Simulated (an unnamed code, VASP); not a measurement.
# HfTe2 in two plane-wave programs, part 2 of 2

Aim: how closely do two programs agree when they are given the same cell, functional and k mesh? The cell is taken from a series of runs on this material, whose earlier steps may have relaxed, scaled, displaced or heated it; both programs get it as it stands.

VASP 6.6.1 and the unnamed code.

So far: The starting structure; VASP: zone-centre phonons, LDA.

## Step 3: unnamed code: zone-centre phonons, LDA

Level of this step: the unnamed code beside VASP: Kohn-Sham DFT, plane waves, LDA (unnamed code).

The unnamed code runs on its PAW soft_1 files.

The same cell, functional (in two slightly different forms), mesh and smearing now go to the unnamed code, which takes its cutoff from its data sets.

Contents of input.yaml:

```yaml
crystal:
  lattice:
    - [3.8019208911, 0.0, 0.0]
    - [-1.9009604455, 3.424262478, 0.0]
    - [0.0, 0.0, 31.0]
  atoms:
    - { symbol: Hf, position: [0.3359966215, 0.6719932431, 0.3225806452] }
    - { symbol: Te, position: [0.6653350225, 0.3306700451, 0.3809312661] }
    - { symbol: Te, position: [0.6653350225, 0.3306700451, 0.2642300243] }
  periodic: [true, true, false]
kpoints:
  mp_grid: { grid: [12, 12, 1] }
hamiltonian:
  xc: lda
  pseudopotentials: { kind: paw, paw: { folder: soft_1 }, xc_functional: pbe }
scf:
  occupations: { method: gaussian, width: 0.02 }
output:
  eigenvalues: true
phonons:
  method: dfpt
```

Command:

```sh
dft run input.yaml --threads 4 --pin off --max-ram 16384MiB --backend cpu --events-out ev --progress --plain --runs-dir out
```

Numbers of over 12 decimals in the logs are rounded to 6 here.

The program printed:

```text
Warning: crystal.symmetry: narrowed to the stabiliser of the run's FFT grids — unitary ops 4 → 2. A phonons.method: dfpt run fills in the rows of the dynamical matrix that it does not solve by its symmetry operations, which is exact only for operations that map its FFT grids onto themselves: filled in by any other, the frequencies could depend on the order in which like atoms are typed, or, by more than the grids' own error, on where the crystal sits among the grids' points. Excluded: 2 operations. The run can therefore solve more perturbations, solve them on more k-points, or both, and cost more. [rest of the remark cut]
Engine: dft, aarch64-unknown-linux-gnu
Pseudopotentials: kind: paw
Pseudopotential: Hf, paw, valence charge 26, recommended cutoff 420 eV (normal), soft_1/Hf.paw
Pseudopotential: Te, paw, valence charge 16, recommended cutoff 420 eV (normal), soft_1/Te.paw
Functional definition: SPW92
  exchange = slater_x
  correlation = pw_c
Crystal: 3 atoms, lattice volume = 403.582 Å³
Basis set: ecut = 420 eV, 7927 PW (Γ), exchange–correlation on 54×54×432 points (8 copies of the dense FFT grid, shifted against one another)
Bands: 35, of which v1, the nominal top of the filled ones, is band 29 counted from 1 (28 counted from 0)
Symmetry: 4 space group operations
k-points: 43 of 144 (irreducible under 2 space group operations, time reversal used)
Non-local potential: Hf, projectors of the file, l = 0: 3, l = 1: 2, l = 2: 2, l = 3: 3
Non-local potential: Te, projectors of the file, l = 0: 2, l = 1: 2, l = 2: 2, l = 3: 1
PAW form: soft (Blöchl's): semilocal exchange-correlation on the pseudo side does not see the compensation charge
PAW frozen core: Hf, regenerated for the run's functional, and the local potential with it (the file was generated under x = pbe(κ = 0.804, μ = 0.219515), c = pbe(β = 0.066725))
PAW frozen core: Te, regenerated for the run's functional, and the local potential with it (the file was generated under x = pbe(κ = 0.804, μ = 0.219515), c = pbe(β = 0.066725))
PAW one-centre angular grid: Hf, 590 points (default); XC on 64 Gauss nodes
PAW one-centre angular grid: Te, 590 points (default); XC on 64 Gauss nodes
Initial density: superposition of atomic densities (neutral atoms: chi_scale 0, normalization atom)
Initial wavefunctions: pseudopotential atomic-orbital guess
Functional: x = slater, c = lda
iter 1 solved again at ethr=2.03e-3 eV; its pass at ethr=3.10e-3 eV (dr2=1.18e0 eV) is discarded
SCF iter   1: F=—  HF=-29134.177488 eV  |F-HF|=—  |Δ(HF+E_count)|=         —  Δρ=1.41e-2  dr2=1.18e0  ethr=2.03e-3  ⟨swp⟩=1.4  Hψ=11912  notcnv=0
preconditioner: auto → Resta (q_TF=auto, 1.975 Å⁻¹)  ε∞=1.8  [insulator: Δε(μ)=0.393 eV  Ē_g=11.088 eV  σ=0.020 eV  W_gap=1.00  n_scr=52 (ndim 8)  ℏωp=10.1 eV  f_vac=0.751  D(μ)=0.00/eV (n_scr^D=0)  ε∞_Penn≈1.8  vacuum switching on, ρ_ref=8.9e-3 e/Å³]
SCF iter   2: F=—  HF=-29133.855340 eV  |F-HF|=—  |Δ(HF+E_count)|=   3.22e-1  Δρ=6.33e-3  dr2=2.11e-1  ethr=2.03e-3  ⟨swp⟩=4.0  Hψ=2755  notcnv=0
SCF iter   3: F=—  HF=-29133.841794 eV  |F-HF|=—  |Δ(HF+E_count)|=   1.35e-2  Δρ=3.85e-3  dr2=1.97e-1  ethr=3.63e-4  ⟨swp⟩=5.5  Hψ=4164  notcnv=0  defer=3
SCF iter   4: F=—  HF=-29133.810254 eV  |F-HF|=—  |Δ(HF+E_count)|=   3.15e-2  Δρ=1.35e-3  dr2=8.51e-3  ethr=3.41e-4  ⟨swp⟩=4.0  Hψ=2435  notcnv=0  defer=21
SCF iter   5: F=—  HF=-29133.809728 eV  |F-HF|=—  |Δ(HF+E_count)|=   5.26e-4  Δρ=4.20e-4  dr2=3.91e-4  ethr=1.47e-5  ⟨swp⟩=3.4  Hψ=3438  notcnv=0  defer=41
SCF iter   6: F=—  HF=-29133.809703 eV  |F-HF|=—  |Δ(HF+E_count)|=   2.50e-5  Δρ=1.56e-4  dr2=5.21e-5  ethr=6.74e-7  ⟨swp⟩=3.2  Hψ=3098  notcnv=0  defer=41
SCF iter   7: F=—  HF=-29133.809688 eV  |F-HF|=—  |Δ(HF+E_count)|=   1.52e-5  Δρ=6.52e-5  dr2=1.32e-5  ethr=8.99e-8  ⟨swp⟩=3.0  Hψ=3257  notcnv=0  defer=41
SCF iter   8: F=—  HF=-29133.809678 eV  |F-HF|=—  |Δ(HF+E_count)|=   1.06e-5  Δρ=2.58e-5  dr2=2.08e-6  ethr=2.28e-8  ⟨swp⟩=2.9  Hψ=3031  notcnv=0  defer=41
SCF iter   9: F=—  HF=-29133.809760 eV  |F-HF|=—  |Δ(HF+E_count)|=   8.20e-5  Δρ=3.45e-6  dr2=5.98e-8  ethr=3.58e-9  ⟨swp⟩=3.0  Hψ=3315  notcnv=0  defer=41
SCF iter  10: F=—  HF=-29133.809760 eV  |F-HF|=—  |Δ(HF+E_count)|=   2.39e-8  Δρ=1.27e-6  dr2=4.59e-9  ethr=1.03e-10  ⟨swp⟩=3.4  Hψ=3558  notcnv=0  defer=41
SCF iter  11: F=—  HF=-29133.809760 eV  |F-HF|=—  |Δ(HF+E_count)|=  7.57e-10  Δρ=1.04e-7  dr2=8.38e-11  ethr=7.92e-12  ⟨swp⟩=2.9  Hψ=3173  notcnv=0  defer=41
SCF iter  12: F=-29133.809760 eV  HF=-29133.809760 eV  |F-HF|=2.18e-11  |Δ(HF+E_count)|=  3.64e-11  Δρ=2.75e-8  dr2=4.76e-12  ethr=1.00e-12  ⟨swp⟩=18.2  Hψ=12113  notcnv=0
SCF 1 converged in 12 iterations: F = -29133.809760 eV  dr2 = 4.76e-12
  greatest PAW one-centre occupation: 0.999 electrons in one spin orbital (limit 2), on the Te atom at site 2 (counted from 0), in its partial waves of l = 2
DFPT response loops at Γ: preconditioner auto → none (partly filled bands, converged f_vac=0.757); β = 0.50; Broyden in place of MSR1
SCF converged after 12 iterations
Free energy (F): -29133.809760 eV
Harris-Foulkes:  -29133.809760 eV  (|F-HF|=2.18e-11)
Internal energy: -29133.809759 eV  (E = F + TS)
E sigma→0 (E₀):  -29133.809759 eV
Entropy (-TS):   -0.000000 eV (-0.000 meV/atom)
Fermi energy:    -5.560747 eV
--- Per-component energies (eV) ---
  E_band       = -1589.129945
  E_kinetic    = 754.788651
  E_local      = -153218.026474  (includes V_loc(G=0)·N_el)
  E_nonlocal   = 217.865968
  E_hartree    = 75990.684547
  E_xc         = -506.961403
  E_vxc        = -458.417963  (∫ρ·V_xc dr)
  E_paw        = -16494.140324  (= ΣΔE_a)
  E_vpaw       = -866.708974  (= ΣTr[D̂ρ^β])
  E_aug_tail   = 0.000259  (compensation charges beyond the density's cutoff)
  E_ewald      = 64118.164644
  E_core_change = 3.814372  (= ΣΔE_core)
  E_smearing   = -0.000000  (= −TS)
  E_closure    = 0.000000  (closes the sum)
  Σ components = -29133.809760   (vs F -29133.809760, Δ=0.00e0)
--- Band table (eV; the first three rows and the last of 43) ---
  k-point 0: bands = [... 25 lower, -6.5843, -6.4345, -5.9081, -5.6103, -4.2888, -2.3429, -2.3407, -2.2578, ... 2 higher]
  k-point 1: bands = [... 25 lower, -6.6075, -6.5350, -5.9477, -5.7420, -4.3748, -2.5633, -2.4475, -2.0979, ... 2 higher]
  k-point 2: bands = [... 25 lower, -7.0716, -6.4008, -6.0749, -6.0507, -4.6660, -2.7536, -2.4642, -2.2426, ... 2 higher]
  k-point 42: bands = [... 25 lower, -8.3052, -7.6740, -7.6084, -6.1735, -4.9145, -2.7731, -2.2673, -1.9734, ... 2 higher]
--- Phonons (Γ-DFPT): 9 representative perturbations + reference, on 43 of 144 k-points (Σ response iterations 38) ---
  ASR residual: 7.219e-5 → 0.000e0 eV/Å²; symmetrization residual: 1.127e-5 eV/Å²
  The last average, over the group as it would stand without the narrowing to the FFT grids, took up to 5.431e-6 eV/Å² of the zone centre's force constants
  ASR residual per site (eV/Å²): 7.22e-5 3.46e-5 4.57e-5
  Γ frequencies (cm⁻¹): 0.00 0.00 0.00 48.15 57.74 120.72 134.12 158.87 175.14
  non-analytic LO–TO correction: not included (Born effective charges unavailable; polar crystals: no LO–TO splitting at Γ)
```

Run time: 3.1 min. Hardware: 4 threads of Arm Neoverse V2, shared host; peak memory 2 GiB.

## Step 4: Side by side

Known differences besides the potentials themselves: the two LDA forms differ slightly; the unnamed code cuts the interaction across the vacuum, VASP repeats the sheet with a dipole correction (LDIPOL); the data sets hold 58 valence electrons in the unnamed code (on its PAW soft_1 files) and 22 in VASP; the cutoff is 420 eV in the unnamed code and 500 eV in VASP; VASP's log shows a relativistic correction to its local exchange, the unnamed code's none. Total energies have different zeros and are not compared.

Both answers:

| quantity | unnamed code | VASP | difference |
| --- | --- | --- | --- |
| optical mode 1 (cm⁻¹) | 48.1 | 47.2 | +1.0 |
| optical mode 2 (cm⁻¹) | 57.7 | 57.2 | +0.95 % |
| optical mode 3 (cm⁻¹) | 120.7 | 120.7 | +0.02 % |
| optical mode 4 (cm⁻¹) | 134.1 | 134.3 | -0.11 % |
| optical mode 5 (cm⁻¹) | 158.9 | 159.6 | -0.47 % |
| optical mode 6 (cm⁻¹) | 175.1 | 176.6 | -0.83 % |

Modes are paired by rising frequency, not by their patterns, so a pair may set unlike modes beside each other; they are those without the splitting of longitudinal modes. Where the cell holds vacuum, a pressure given here is an average over it and none of the material.

## Step 5: What came out

```json
{
 "r.m.s. difference of the optical zone-centre modes, each program's sorted by frequency (zone-centre phonons, LDA)": "0.81 cm⁻¹",
 "difference in optical mode 2 (zone-centre phonons, LDA)": "+1.0 %"
}
```

What this shows: The r.m.s. difference of the optical zone-centre modes, each program's sorted by frequency is 0.81 cm⁻¹ (zone-centre phonons, LDA). The data sets hold unlike numbers of valence electrons (58 in the unnamed code and 22 in VASP), so part of the differences may come from the potentials. Among the rows given in per cent, the largest difference of the zone-centre phonons, LDA pair is in optical mode 2, +1.0 %. What causes the difference of the zone-centre phonons, LDA pair stays open here. How closely two codes agree says nothing of how well the functional describes the real material.

## Rerun: the dipole correction in a response run

The run discussed here is shown in an earlier part, not in this one.

The input of VASP's phonon run of HfTe2 at LDA combines linear response (IBRION = 8) with the dipole correction (LDIPOL). VASP doesn't warn of that, but in this version the combination can spoil the modes that move atoms along the normal. The modes show it: a free slab can be moved in any direction at no cost, so three of them must be zero, yet only two lie within 10 cm⁻¹ of zero.

The rerun leaves the dipole correction out. Changes to INCAR:

```diff
-LDIPOL = .TRUE.
-IDIPOL = 3
-DIPOL = 0.5 0.5 0.323
-LVHAR = .TRUE.
-KPAR = 2
+KPAR = 8
```

KPAR shares the k points among the ranks. The runs of the test:

| run | LDIPOL |
| --- | --- |
| first run | on |
| rerun | off |
| finite displacements | on |

The modes in cm⁻¹, with imaginary ones negative and each column sorted, so that a row need not be the same vibration throughout:

| no. | first run | rerun | finite displacements | unnamed code, unchanged |
| --- | --- | --- | --- | --- |
| 1 | -14.5 | -0.1 | -0.7 | 0.0 |
| 2 | -0.1 | 0.0 | -0.1 | 0.0 |
| 3 | 0.0 | 0.0 | 0.0 | 0.0 |
| 4 | 47.2 | 47.2 | 47.2 | 48.1 |
| 5 | 57.2 | 57.2 | 57.1 | 57.7 |
| 6 | 120.7 | 120.7 | 120.9 | 120.7 |
| 7 | 134.3 | 134.3 | 133.4 | 134.1 |
| 8 | 159.6 | 159.6 | 159.6 | 158.9 |
| 9 | 176.6 | 174.4 | 174.7 | 175.1 |

Finite displacements (IBRION = 6) are an independent check, and do work with the dipole correction. Row by row, the rerun and that check differ by at most 0.9 cm⁻¹. The first run was on 2 MPI ranks of Intel Xeon Platinum 8375C at 2.90GHz (Ice Lake), shared host. The new runs used another build of VASP 6.6.1, on 8 MPI ranks of AMD EPYC (Zen 4) in a virtual machine, shared host.

Row by row, the first run and the rerun differ most at no. 1 (-14.5 against -0.1 cm⁻¹). Row by row, the rerun and the unnamed code differ by at most 1.0 cm⁻¹. These values supersede the first ones. Other numbers and conclusions above still rest on the first settings, and may be off too.

[Lines on the potential files, build, host, timing and source positions are cut from VASP's logs without a mark.]

[Logs are printed without paths, hosts, clocks, repeated set-up lines and the standing remarks that a program may print on its own settings, such as how far it seeks lower states.]

[Hosts, paths, dates, database ids (printed as entryN), source tags and the programs' standing remarks are cut or masked in the printed files.]

[VASP runs that did not converge can be left out without a line of their own.]
